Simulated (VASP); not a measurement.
# Si3C (P4/mmm) in VASP: a series of runs, part 2 of 2

VASP 6.6.1. Earlier steps stand in the parts before.

## Step 5: Relaxation of cell and atoms, PBE

This run uses another cell than the first one, of 11.62 Å³/atom.

The input, INCAR:

```
ALGO = Normal
EDIFF = 1E-7
EDIFFG = -0.01
ENCUT = 600
GGA = PE
IBRION = 2
ISIF = 3
ISMEAR = 0
LASPH = True
LCHARG = False
LREAL = False
LWAVE = False
NELM = 60
NSW = 100
PREC = Accurate
SIGMA = 0.1
```

The input, KPOINTS:

```
k-points
0
Gamma
  16 16 8
```

The input, POSCAR:

```
Si3C
1.0
    2.7893936113      0.0000000000      0.0000000000
    0.0000000000      2.7893936113      0.0000000000
    0.0000000000      0.0000000000      5.9748257797
Si C
3 1
Direct
    0.0000000000      0.0000000000      0.6968288951
    0.5000000000      0.5000000000      0.0000000000
    0.0000000000      0.0000000000      0.3031711049
    0.5000000000      0.5000000000      0.5000000000
```

Potentials or basis: VASP PAW PBE potentials, release 64 (Si, C).

Command:

```bash
$ cat potpaw_PBE.64/Si/POTCAR potpaw_PBE.64/C/POTCAR > POTCAR
$ mpirun -np 1 vasp_std > vasp.out
```

OUTCAR:

```text
EDIFF = 1E-7
   EDIFFG = -0.01
   ENCUT = 600
   GGA = PE
   IBRION = 2
   ISIF = 3
   ISMEAR = 0
   LASPH = True
   LREAL = False
   NELM = 60
   NSW = 100
   PREC = Accurate

 ion  position               nearest neighbor table
   1  0.000  0.000  0.697-   4 2.30   4 2.30   4 2.30   4 2.30   3 2.35   2 2.68   2 2.68   2 2.68
                             2 2.68
   2  0.500  0.500  0.000-   1 2.68   3 2.68   1 2.68   3 2.68   1 2.68   3 2.68   1 2.68   3 2.68

   3  0.000  0.000  0.303-   4 2.30   4 2.30   4 2.30   4 2.30   1 2.35   2 2.68   2 2.68   2 2.68
                             2 2.68
   4  0.500  0.500  0.500-   1 2.30   3 2.30   1 2.30   3 2.30   1 2.30   3 2.30   1 2.30   3 2.30

  LATTYP: Found a simple tetragonal cell.
 ALAT       =     2.7893936113
 C/A-ratio  =     2.1419801621

  Lattice vectors:

 A1 = (   2.7893936113,   0.0000000000,   0.0000000000)
 A2 = (   0.0000000000,   2.7893936113,   0.0000000000)
 A3 = (   0.0000000000,   0.0000000000,   5.9748257797)

Analysis of symmetry for initial positions (statically):
=====================================================================
 Subroutine PRICEL returns:
 Original cell was already a primitive cell.

 Routine SETGRP: Setting up the symmetry group for a
 simple tetragonal supercell.

 Subroutine GETGRP returns: Found 16 space group operations
 (whereof 16 operations were pure point group operations)
 out of a pool of 16 trial point group operations.

The static configuration has the point symmetry D_4h.

Analysis of symmetry for dynamics (positions and initial velocities):
=====================================================================
 Subroutine PRICEL returns:
 Original cell was already a primitive cell.

 Routine SETGRP: Setting up the symmetry group for a
 simple tetragonal supercell.

 Subroutine GETGRP returns: Found 16 space group operations
 (whereof 16 operations were pure point group operations)
 out of a pool of 16 trial point group operations.

The dynamic configuration has the point symmetry D_4h.

[... 140 lines left out ...]
   NGX = 11   NGY = 11   NGZ = 23

--------------------------------------- Ionic step        1  -------------------------------------------

 number of electron      16.0000000 magnetization

 Free energy of the ion-electron system (eV)
  ---------------------------------------------------
  ext. energy  EPLUGINS =         0.00000000
  ---------------------------------------------------
  free energy    TOTEN  =       -21.01677914 eV

  energy without entropy =      -21.00945275  energy(sigma->0) =      -21.01311594

------------------------ aborting loop because EDIFF is reached ----------------------------------------

  FORCE on cell =-STRESS in cart. coord.  units (eV):
  Direction    XX          YY          ZZ          XY          YZ          ZX
  --------------------------------------------------------------------------------------
  -------------------------------------------------------------------------------------
  Total       -0.7478335     -0.7478335      0.9418971      0.0000000     -0.0000000      0.0000000
  in kB      -25.7733357    -25.7733357     32.4615451      0.0000000     -0.0000000      0.0000000
  external PRESSURE =      -6.3617087 kB  Pullay stress =       0.0000000 kB
[... 177 lines left out ...]
--------------------------------------- Ionic step        6  -------------------------------------------

 number of electron      16.0000000 magnetization

 Free energy of the ion-electron system (eV)
  ---------------------------------------------------
  ext. energy  EPLUGINS =         0.00000000
  ---------------------------------------------------
  free energy    TOTEN  =       -21.04566148 eV

  energy without entropy =      -21.03838847  energy(sigma->0) =      -21.04202497

 E-fermi :  10.8745     XC(G=0): -11.7423

 val. band max:       10.8740116541   @ k =   0.1250   0.1250   0.0000
 cond. band min:      10.8855154880   @ k =   0.3750   0.0625   0.5000
 fundamental gap:      0.0115038339
 Fermi energy:        10.8744929252

 k-point     1 :       0.0000    0.0000    0.0000
  band No.  band energies     occupation
      1      -5.7010      2.00000
      2      -1.3768      2.00000
      3      -0.7690      2.00000
      4       8.3509      2.00000
      5       9.5082      2.00000
      6       9.5082      2.00000
      7      10.1735      2.00000
      8      12.5454      0.00000
      9      14.9139      0.00000
     10      15.2497      0.00000
     11      15.2497      0.00000
     12      16.7008      0.00000
[... 331 lines left out ...]
 k-point    24 :       0.5000    0.1250    0.0000
  band No.  band energies     occupation
      1      -1.4724      2.00000
      2      -0.4271      2.00000
      3       3.1613      2.00000
      4       3.8434      2.00000
      5       3.8683      2.00000
      6       4.5310      2.00000
      7      10.0125      2.00000
      8      11.7046      0.00000
      9      13.1007      0.00000
     10      14.5920      0.00000
     11      14.7667      0.00000
     12      14.9034      0.00000

 [... further k-points ...]
[... 5 lines left out ...]
  --------------------------------------------------------------------------------------
  -------------------------------------------------------------------------------------
  Total        0.0319502      0.0319502      0.0344143      0.0000000      0.0000000      0.0000000
  in kB        1.1026622      1.1026622      1.1877025      0.0000000      0.0000000      0.0000000
  external PRESSURE =       1.1310090 kB  Pullay stress =       0.0000000 kB
[... 19 lines left out ...]
  FREE ENERGIE OF THE ION-ELECTRON SYSTEM (eV)
  ---------------------------------------------------
  free  energy   TOTEN  =       -21.0456614804 eV

  energy  without entropy=      -21.0383884659  energy(sigma->0) =      -21.04202497

 reached required accuracy - stopping structural energy minimisation
```

OSZICAR:

```text
N       E                     dE             d eps       ncg     rms          rms(c)
DAV:   1     0.356347862754E+02    0.35635E+02   -0.76422E+03  5400   0.132E+03
DAV:   2    -0.187166497733E+02   -0.54351E+02   -0.50221E+02  7156   0.171E+02
DAV:   3    -0.218029532284E+02   -0.30863E+01   -0.29743E+01  7096   0.369E+01
[... 55 lines left out ...]
DAV:   3    -0.210456735787E+02    0.25072E-04   -0.13042E-04  6504   0.953E-02    0.256E-02
DAV:   4    -0.210456625072E+02    0.11071E-04   -0.30598E-05  6252   0.383E-02    0.648E-03
DAV:   5    -0.210456618791E+02    0.62810E-06   -0.22081E-06  6528   0.111E-02    0.452E-03
DAV:   6    -0.210456615327E+02    0.34636E-06   -0.33800E-07  5676   0.433E-03    0.807E-04
DAV:   7    -0.210456614804E+02    0.52332E-07   -0.21722E-08  2980   0.121E-03
   6 F= -.21045661E+02 E0= -.21042025E+02  d E =-.711394E-02
```

It took 4.1 min on 1 thread of Intel Xeon Platinum 8488C (Sapphire Rapids), shared host; peak memory 0.28 GiB.

What came out:

| Item | Value |
| --- | --- |
| Free energy | -21.0457 eV |
| Relaxed volume | 11.61 Å³/atom |
| Relaxed cell | a = 2.745 Å, b = 2.745 Å, c = 6.160 Å, α = 90.00°, β = 90.00°, γ = 90.00° |
| Space group after relaxing (to 0.1 Å) | P4/mmm (No. 123) |
| Energy gained by relaxing | 7.2 meV/atom |
| Ionic steps | 6 |
| Pressure after relaxing | 0.1 GPa |
| Largest force after relaxing | 0.003 eV/Å |

Forces on the atoms (eV/Å):
```
Si   0.000  0.000 -0.003
Si   0.000  0.000  0.000
Si   0.000  0.000  0.003
C    0.000  0.000  0.000
```

The path:
| step | energy change (eV) | largest force (eV/Å) | pressure (GPa) | volume (Å³) |
| --- | --- | --- | --- | --- |
| 1 | 0.0000 | 0.0879 | -0.64 | 46.49 |
| 2 | -0.0174 | 0.1617 | 0.19 | 46.17 |
| 3 | -0.0211 | 0.2976 | 1.20 | 45.80 |
| 4 | -0.0218 | 0.2535 | 0.90 | 45.92 |
| 5 | -0.0284 | 0.0640 | 0.28 | 46.30 |
| 6 | -0.0289 | 0.0033 | 0.11 | 46.42 |

Final structure:
```
CELL_PARAMETERS angstrom
2.74530 0.00000 0.00000
0.00000 2.74530 0.00000
0.00000 0.00000 6.15976
ATOMIC_POSITIONS crystal
Si 0.00000 0.00000 0.69216
Si 0.50000 0.50000 0.00000
Si 0.00000 0.00000 0.30784
C 0.50000 0.50000 0.50000
```

Caveat: the highest band isn't always empty, so the run may have too few bands.

## Step 6: The runs side by side

```tsv
task	spin	cell	k mesh	cutoff (eV)	gap on the mesh (eV)	pressure (GPa)	relaxed volume (Å³/atom)	largest force (eV/Å)
relaxation of cell and atoms	off	relaxed from a = 2.751, b = 2.751, c = 6.074 Å, 4 atoms, atomic positions A	6 × 6 × 4	600	-	0.0	11.62	0.01
single point	collinear	a = 2.789, b = 2.789, c = 5.975 Å, 4 atoms, atomic positions B	6 × 6 × 4	520	none	0.0	-	-
single point	off	a = 2.746, b = 2.746, c = 6.163 Å, 4 atoms, atomic positions C	16 × 16 × 8	520	none	0.0	-	0.01
relaxation of cell and atoms	off	relaxed from a = 2.789, b = 2.789, c = 5.975 Å, 4 atoms, atomic positions B	16 × 16 × 8	600	-	0.1	11.61	-
```

Alike in all rows: level PBE; potentials or basis VASP PAW PBE potentials, release 64 (Si, C); smearing gaussian 0.1 eV.

Caveats: some runs use coarse meshes; the highest band isn't always empty, so the run may have too few bands (at least some runs).

Total energies depend on the potentials used, so only differences within one code and one set of settings carry meaning.

The gap in the log of VASP goes by the Fermi energy; the results here count the filled bands.

A second look at the settings:

The output of one of the VASP runs behind these results (Si3C, PBE, 6×6×4 mesh; its input isn't in this part, but step 6 uses its results) holds a warning:

```
Your highest band is occupied at some k-points! Unless you are
performing a calculation for an insulator or semiconductor, without
unoccupied bands, you have included TOO FEW BANDS!! Please increase
the parameter NBANDS in file INCAR to ensure that the highest band
is unoccupied at all k-points. It is always recommended to include
a few unoccupied bands to accelerate the convergence of
molecular-dynamics runs (even for insulators or semiconductors),
since the presence of unoccupied bands improves wavefunction
prediction and helps to suppress 'band-crossings'.
```

With 12 bands the highest one wasn't always empty. A run without an empty band can't tell whether further states should be occupied, and if they should, its results are off.

The run was repeated with this line in the INCAR, and nothing else changed:

```
NBANDS = 18
```

The warning no longer appears.

|  | first run | second run |
| --- | --- | --- |
| relaxed volume per atom (Å³) | 11.62 | 11.62 |

Here the values hardly move, which could only be known by checking.

Both runs used VASP 6.6.1, the later one in a build with local bug fixes. The second took 58 s on one core of an Intel Xeon 6975P-C, on a shared host.
